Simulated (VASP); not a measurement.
Input of a VASP 6.6.1 run:

Contents of INCAR:

```
ALGO = Normal ; EDIFF = 1E-7
EDIFFG = -0.002 ; ENCUT = 200
GGA = PE ; IBRION = 2
ISIF = 3 ; ISMEAR = 0
LASPH = T ; LCHARG = F
LREAL = F ; LWAVE = F
NELM = 60 ; NSW = 80
PREC = Accurate ; SIGMA = 0.02
```

Contents of KPOINTS:

```
k-points
0
Gamma
  8 8 8
```

The input POSCAR:

```
SnTe
1.0
    0.0000000000      3.1508500000      3.1508500000
    3.1508500000      0.0000000000      3.1508500000
    3.1508500000      3.1508500000      0.0000000000
Sn Te
1 1
Direct
    0.0000000000      0.0000000000      0.0000000000
    0.5000000000      0.5000000000      0.5000000000
```

Potentials or basis: VASP PAW PBE potentials, recommended.

Run with:

```bash
$ cat potpaw_PBE.64/Sn_d/POTCAR potpaw_PBE.64/Te/POTCAR > POTCAR
$ mpirun -np 1 vasp_std > vasp.out
```

Estimate the space group after relaxing.

Fm-3m (No. 225).

Predict the relaxed cell.

a = 4.374 Å, b = 4.374 Å, c = 4.374 Å, α = 60.00°, β = 60.00°, γ = 60.00°.

Estimate the energy gained by relaxing.

31.3 meV/atom.

Step by step:
```tsv
step	energy change (eV)	largest force (eV/Å)	pressure (GPa)	volume (Å³)
1	0.0000	0.0000	-5.87	62.56
2	0.1833	0.0000	12.76	52.75
3	-0.0626	0.0000	-0.17	59.27
4	-0.0626	0.0000	0.01	59.17
```

 PBE usually gives volumes a little too large and moduli too small.

Timing: the PBE cell relaxation behind this (2 atoms in its input) needed 17 s on one MPI rank of Intel Xeon 6975P-C (Granite Rapids). The host was shared with other jobs, which can slow a run.

A closer look at the VASP input:

There is a fault in the input of the VASP run above. ENCUT = 200 eV lies below the default cutoff (ENMAX) of the Sn_d potential. An incomplete basis shows most in the stress, where it acts as a false pressure (Pulay stress), and so also in a relaxed cell. The usual choice for stresses is about 1.3 times the largest ENMAX.

So the calculation was run again with this line in the INCAR, all else as before:

```
ENCUT = 320
```

|  | first run | second run |
| --- | --- | --- |
| relaxed volume per atom (Å³) | 29.59 | 32.77 |
| relaxed length of the first cell vector (Å) | 4.374 | 4.526 |

With the change the relaxed volume per atom grows by 3.18 Å³ (11 %). As far as this setting goes, the second run's values are the better ones. The other settings and the input cell are as before, and weren't tested.

Both runs used VASP 6.6.1, the later one in a build with local bug fixes that don't change this comparison. The second took 35 s on one core of an Intel Xeon 6975P-C, on a shared host.
